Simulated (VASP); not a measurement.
# B (P-3m1) in VASP: notebook, part 2 of 2

VASP 6.6.1.

### 4 Single point, PBE

The input, INCAR:

```
PREC = Accurate
ENCUT = 520
EDIFF = 1E-6
ISMEAR = 0
SIGMA = 0.1
LREAL = F
LASPH = T
NELM = 80
ALGO = Normal
ISIF = 2
LWAVE = F
LCHARG = T
GGA = PE
LELF = T
LVHAR = T
NBANDS = 20
```

The input, KPOINTS:

```
regular mesh
0
Gamma
  12 12 2
```

The input, POSCAR:

```
B
1.0
    2.3913089555      0.0000000000      0.0000000000
   -1.1956544777      2.0709343037      0.0000000000
    0.0000000000      0.0000000000      9.1757938632
B
7
Direct
    0.0000000000      0.0000000000      0.0000000000
    0.3333333333      0.6666666667      0.1464810808
    0.0000000000      0.0000000000      0.2870894533
    0.6666666667      0.3333333333      0.4318892185
    0.3333333333      0.6666666667      0.5681107815
    0.0000000000      0.0000000000      0.7129105467
    0.6666666667      0.3333333333      0.8535189192
```

Potentials or basis: VASP PAW PBE potentials, release 64 (B).

Command:

```
> cat potpaw_PBE.64/B/POTCAR > POTCAR
> mpirun -np 1 vasp_std > vasp.out
```

OUTCAR:

```text
PREC = Accurate
   ENCUT = 520
   EDIFF = 1E-6
   ISMEAR = 0
   LREAL = F
   LASPH = T
   NELM = 80
   ISIF = 2
   GGA = PE

 ion  position               nearest neighbor table
   1  0.000  0.000  0.000-   2 1.93   7 1.93   2 1.93   7 1.93   7 1.93   2 1.93
   2  0.333  0.667  0.146-   3 1.89   3 1.89   3 1.89   1 1.93   1 1.93   1 1.93
   3  0.000  0.000  0.287-   2 1.89   2 1.89   2 1.89   4 1.92   4 1.92   4 1.92
   4  0.667  0.333  0.432-   5 1.86   5 1.86   5 1.86   3 1.92   3 1.92   3 1.92
   5  0.333  0.667  0.568-   4 1.86   4 1.86   4 1.86   6 1.92   6 1.92   6 1.92
   6  0.000  0.000  0.713-   7 1.89   7 1.89   7 1.89   5 1.92   5 1.92   5 1.92
[... 764 lines left out ...]
  Total       -0.0231365     -0.0231365      0.1112695     -0.0000000      0.0000000     -0.0000000
  in kB       -0.8157621     -0.8157621      3.9232058     -0.0000000      0.0000000     -0.0000000
  external PRESSURE =       0.7638939 kB  Pullay stress =       0.0000000 kB

 VOLUME and BASIS-vectors are now :
 -----------------------------------------------------------------------------
  energy-cutoff  :      520.00
  volume of cell :       45.44
      direct lattice vectors                 reciprocal lattice vectors
     2.391308955  0.000000000  0.000000000     0.418181012  0.241436920  0.000000000
    -1.195654478  2.070934304  0.000000000     0.000000000  0.482873840  0.000000000
     0.000000000  0.000000000  9.175793863     0.000000000  0.000000000  0.108982396

 POSITION                                       TOTAL-FORCE (eV/Angst)
 -----------------------------------------------------------------------------------
      0.00000      0.00000      0.00000         0.000000      0.000000      0.000000
     -0.00000      1.38062      1.34408        -0.000000      0.000000      0.019110
      0.00000      0.00000      2.63427        -0.000000      0.000000      0.027029
      1.19565      0.69031      3.96293         0.000000     -0.000000     -0.023269
     -0.00000      1.38062      5.21287         0.000000      0.000000      0.023269
      0.00000      0.00000      6.54152         0.000000      0.000000     -0.027029
      1.19565      0.69031      7.83171        -0.000000      0.000000     -0.019110
 -----------------------------------------------------------------------------------
    total drift:                                0.000000     -0.000000      0.000000

  FREE ENERGIE OF THE ION-ELECTRON SYSTEM (eV)
  ---------------------------------------------------
  free  energy   TOTEN  =       -38.5334742067 eV

  energy  without entropy=      -38.5251147906  energy(sigma->0) =      -38.52929450
```

Run time: 26 s. Hardware: 1 thread of Intel Xeon Platinum 8488C (Sapphire Rapids), shared host; peak memory 0.16 GiB.

Results:

- Free energy: -38.5335 eV
- Pressure: 0.1 GPa
- Largest force: 0.027 eV/Å
- Band gap on the k mesh: zero (an odd number of electrons rules out a gap without spin polarisation)

Forces in eV/Å, atoms in the order of the input:
```
B    0.000  0.000  0.000
B    0.000  0.000  0.019
B    0.000  0.000  0.027
B    0.000  0.000 -0.023
B    0.000  0.000  0.023
B    0.000  0.000 -0.027
B    0.000  0.000 -0.019
```

### 5 Relaxation of cell and atoms, PBE

This run uses another cell than the first one, of 7.32 Å³/atom.

The input, INCAR:

```
SYSTEM = B
PREC = Accurate
ENCUT = 600
EDIFF = 1E-6
ISMEAR = 0
SIGMA = 0.1
LREAL = .False.
LASPH = .True.
NELM = 60
ALGO = Normal
ISIF = 3
LWAVE = .False.
LCHARG = .False.
GGA = PE
IBRION = 2
NSW = 90
EDIFFG = -0.04
```

The input, KPOINTS:

```
regular mesh
0
Gamma
  6 6 2
  0 0 0
```

The input, POSCAR:

```
B
1.0
    2.4741264900      0.0000000000      0.0000000000
   -1.2370632500      2.1426563900      0.0000000000
    0.0000000000      0.0000000000      9.6651630600
B
7
Direct
    0.0000000000      0.0000000000      0.0000000000
    0.3333333300      0.6666666700      0.1428571400
    0.0000000000      0.0000000000      0.2857142900
    0.6666666700      0.3333333300      0.4285714300
    0.3333333300      0.6666666700      0.5714285700
    0.0000000000      0.0000000000      0.7142857100
    0.6666666700      0.3333333300      0.8571428600
```

Command:

```
> cat potpaw_PBE.64/B/POTCAR > POTCAR
> mpirun -np 1 vasp_std > vasp.out
```

It took 47 s on 1 thread of Intel Xeon Platinum 8488C (Sapphire Rapids), shared host; peak memory 0.16 GiB.

Results (log left out):

```yaml
Free_energy: -38.6730 eV
Relaxed_volume: 6.49 Å³/atom
Relaxed_cell: a = 2.397 Å, b = 2.397 Å, c = 9.125 Å, α = 90.00°, β = 90.00°, γ = 120.00°
Space_group_after_relaxing_to_0.1_Å: P-3m1 (No. 164)
Energy_gained_by_relaxing: 80.3 meV/atom
Ionic_steps: 9
Pressure_after_relaxing: -0.3 GPa
Largest_force_after_relaxing: 0.029 eV/Å
```

Forces on the atoms (eV/Å):
```
B    0.000  0.000  0.000
B    0.000  0.000  0.006
B    0.000  0.000  0.029
B    0.000  0.000  0.010
B    0.000  0.000 -0.010
B    0.000  0.000 -0.029
B    0.000  0.000 -0.006
```

Stress tensor (GPa, compression positive):
```
-0.37  0.00  0.00
 0.00 -0.37  0.00
 0.00  0.00 -0.08
```

The path:
```tsv
step	energy change (eV)	largest force (eV/Å)	pressure (GPa)	volume (Å³)
1	0.0000	0.3280	-24.38	51.24
2	-0.4487	0.2954	13.39	43.38
3	-0.5493	0.3456	-0.26	45.54
4	-0.5492	0.3459	0.37	45.43
5	-0.5606	0.0645	0.68	45.30
6	-0.5607	0.0739	0.71	45.29
7	-0.5618	0.0583	-0.44	45.46
8	-0.5618	0.0574	-0.50	45.47
9	-0.5623	0.0285	-0.27	45.41
```

Final structure:
```
CELL_PARAMETERS angstrom
2.39704 0.00000 0.00000
-1.19852 2.07590 0.00000
0.00000 0.00000 9.12479
ATOMIC_POSITIONS crystal
B 0.00000 0.00000 0.00000
B 0.33333 0.66667 0.14564
B 0.00000 0.00000 0.28610
B 0.66667 0.33333 0.43149
B 0.33333 0.66667 0.56851
B 0.00000 0.00000 0.71390
B 0.66667 0.33333 0.85436
```

Levels at points of the mesh, in eV from the Fermi level:
| k point | band 8 | band 9 | band 10 | band 11 | band 12 | band 13 |
| --- | --- | --- | --- | --- | --- | --- |
| (0.00, 0.00, 0.00) | 5.69 | 5.69 | 6.07 | 6.07 | 7.12 | 7.12 |
| (0.50, 0.00, 0.00) | -4.80 | -3.46 | -2.68 | 0.39 | 1.60 | 1.98 |
| (0.00, 0.00, 0.50) | 5.64 | 5.64 | 5.95 | 6.39 | 6.39 | 6.53 |
| (0.50, 0.00, 0.50) | -5.60 | -2.44 | -1.89 | 0.08 | 0.79 | 0.80 |

Caveat: the k points lie up to 0.50 Å⁻¹ apart in the final cell; the highest band isn't always empty, so the run may have too few bands.

### 6 Relaxation of cell and atoms, PBE

The input, INCAR:

```
  PREC = Accurate
  ENCUT = 600
  EDIFF = 1E-7
  ISMEAR = 0
  SIGMA = 0.1
  LREAL = F
  LASPH = T
  NELM = 80
  ALGO = Normal
  ISIF = 3
  LWAVE = F
  LCHARG = F
  GGA = PE
  IBRION = 2
  NSW = 90
  EDIFFG = -0.04
```

The input, KPOINTS:

```
Automatic mesh
0
Gamma
  12 12 2
```

The input, POSCAR:

```
B
1.0
    2.3943328554      0.0000000000      0.0000000000
   -1.1971664277      2.0735530779      0.0000000000
    0.0000000000      0.0000000000      9.1511357552
B
7
Direct
    0.0000000000      0.0000000000      0.0000000000
    0.3333333333      0.6666666667      0.1462128023
    0.0000000000      0.0000000000      0.2868581040
    0.6666666667      0.3333333333      0.4318357507
    0.3333333333      0.6666666667      0.5681642493
    0.0000000000      0.0000000000      0.7131418960
    0.6666666667      0.3333333333      0.8537871977
```

Potentials or basis: VASP PAW PBE potentials, release 64 (B).

Command:

```
> cat potpaw_PBE.64/B/POTCAR > POTCAR
> mpirun -np 1 vasp_std > vasp.out
```

Wall time 36 s (1 thread of Intel Xeon Platinum 8488C (Sapphire Rapids), shared host); peak memory 0.17 GiB.

The run converged. Its results:

```
Free energy                           : -38.5373 eV
Relaxed volume                        : 6.50 Å³/atom
Relaxed cell                          : a = 2.393 Å, b = 2.393 Å, c = 9.169 Å, α = 90.00°, β = 90.00°, γ = 120.00°
Space group after relaxing (to 0.1 Å) : P-3m1 (No. 164)
Energy gained by relaxing             : 0.1 meV/atom
Ionic steps                           : 2
Pressure after relaxing               : -0.2 GPa
Largest force after relaxing          : 0.022 eV/Å
```

Forces in eV/Å, atoms in the order of the input:
```
B    0.000  0.000  0.000
B    0.000  0.000  0.016
B    0.000  0.000  0.022
B    0.000  0.000  0.000
B    0.000  0.000  0.000
B    0.000  0.000 -0.022
B    0.000  0.000 -0.016
```

Stress tensor (GPa, compression positive):
```
-0.34  0.00  0.00
 0.00 -0.34  0.00
 0.00  0.00  0.07
```

Step by step:
```csv
step,energy change (eV),largest force (eV/Å),pressure (GPa),volume (Å³)
1,0.0000,0.0409,0.13,45.43
2,-0.0006,0.0220,-0.20,45.47
```

Final structure:
```
CELL_PARAMETERS angstrom
2.39292 0.00000 0.00000
-1.19646 2.07233 0.00000
0.00000 0.00000 9.16874
ATOMIC_POSITIONS crystal
B 0.00000 0.00000 0.00000
B 0.33333 0.66667 0.14643
B 0.00000 0.00000 0.28699
B 0.66667 0.33333 0.43171
B 0.33333 0.66667 0.56829
B 0.00000 0.00000 0.71301
B 0.66667 0.33333 0.85357
```

Levels at points of the mesh, in eV from the Fermi level:
```tsv
k point	band 7	band 8	band 9	band 10	band 11	band 12	band 13	band 14
(0.00, 0.00, 0.00)	-5.14	5.70	5.70	6.02	6.02	7.09	7.09	7.68
(0.50, 0.00, 0.00)	-6.15	-4.93	-3.59	-2.83	0.35	1.41	1.94	1.98
(0.00, 0.00, 0.50)	-3.27	5.61	5.64	5.64	6.37	6.37	6.48	6.48
(0.50, 0.00, 0.50)	-6.85	-5.72	-2.59	-2.03	-0.09	0.72	0.80	1.61
```

Caveat: the highest band isn't always empty, so the run may have too few bands.

### 7 The runs side by side

```tsv
task	cell	k mesh	cutoff (eV)	gap on the mesh (eV)	pressure (GPa)	relaxed volume (Å³/atom)	largest force (eV/Å)
single point	a = 2.394, b = 2.394, c = 9.151 Å, angles 90.0, 90.0, 120.0°, 7 atoms, atomic positions A	6 × 6 × 2	520	none	-0.1	-	0.01
single point	a = 2.474, b = 2.474, c = 9.665 Å, angles 90.0, 90.0, 120.0°, 7 atoms, atomic positions B	6 × 6 × 2	520	none	-23.7	-	0.37
single point	a = 2.391, b = 2.391, c = 9.176 Å, angles 90.0, 90.0, 120.0°, 7 atoms, atomic positions C	12 × 12 × 2	520	none	0.1	-	0.03
relaxation of cell and atoms	relaxed from a = 2.474, b = 2.474, c = 9.665 Å, angles 90.0, 90.0, 120.0°, 7 atoms, atomic positions B	6 × 6 × 2	600	-	-0.3	6.49	0.03
relaxation of cell and atoms	relaxed from a = 2.394, b = 2.394, c = 9.151 Å, angles 90.0, 90.0, 120.0°, 7 atoms, atomic positions A	12 × 12 × 2	600	-	-0.2	6.50	0.02
```

Alike in all rows: level PBE; potentials or basis VASP PAW PBE potentials, release 64 (B); no spin polarisation; smearing gaussian 0.1 eV.

Caveats: some runs use coarse meshes; the highest band isn't always empty, so the run may have too few bands (at least some runs).

Absolute energies hang on the potentials; compare differences alone.

A closer look at the VASP input:

The output of some of the VASP runs behind these results holds a warning:

```
Your highest band is occupied at some k-points! Unless you are
performing a calculation for an insulator or semiconductor, without
unoccupied bands, you have included TOO FEW BANDS!! Please increase
the parameter NBANDS in file INCAR to ensure that the highest band
is unoccupied at all k-points. It is always recommended to include
a few unoccupied bands to accelerate the convergence of
molecular-dynamics runs (even for insulators or semiconductors),
since the presence of unoccupied bands improves wavefunction
prediction and helps to suppress 'band-crossings'.
```

With so few bands the highest one wasn't always empty. A run without an empty band can't tell whether further states should be occupied, and if they should, its results are off.

Each run in the table below was done again with the change shown and all else as before. The warning no longer appears. No other runs are compared here.

| run | change | quantity | first run | second run |
| --- | --- | --- | --- | --- |
| B, PBE, 6×6×2 mesh | NBANDS default → 20 | energy per atom, σ → 0 (eV) | -5.5241 | -5.5247 |
| B, PBE, 12×12×2 mesh | NBANDS default → 20 | energy per atom, σ → 0 (eV) | -5.5047 | -5.5051 |

The values in the table hardly move, which could only be known by checking.

All runs used VASP 6.6.1, the later ones in a build with local bug fixes. The second runs took 40 s to 46 s each on one core of an Intel Xeon, on a shared host.
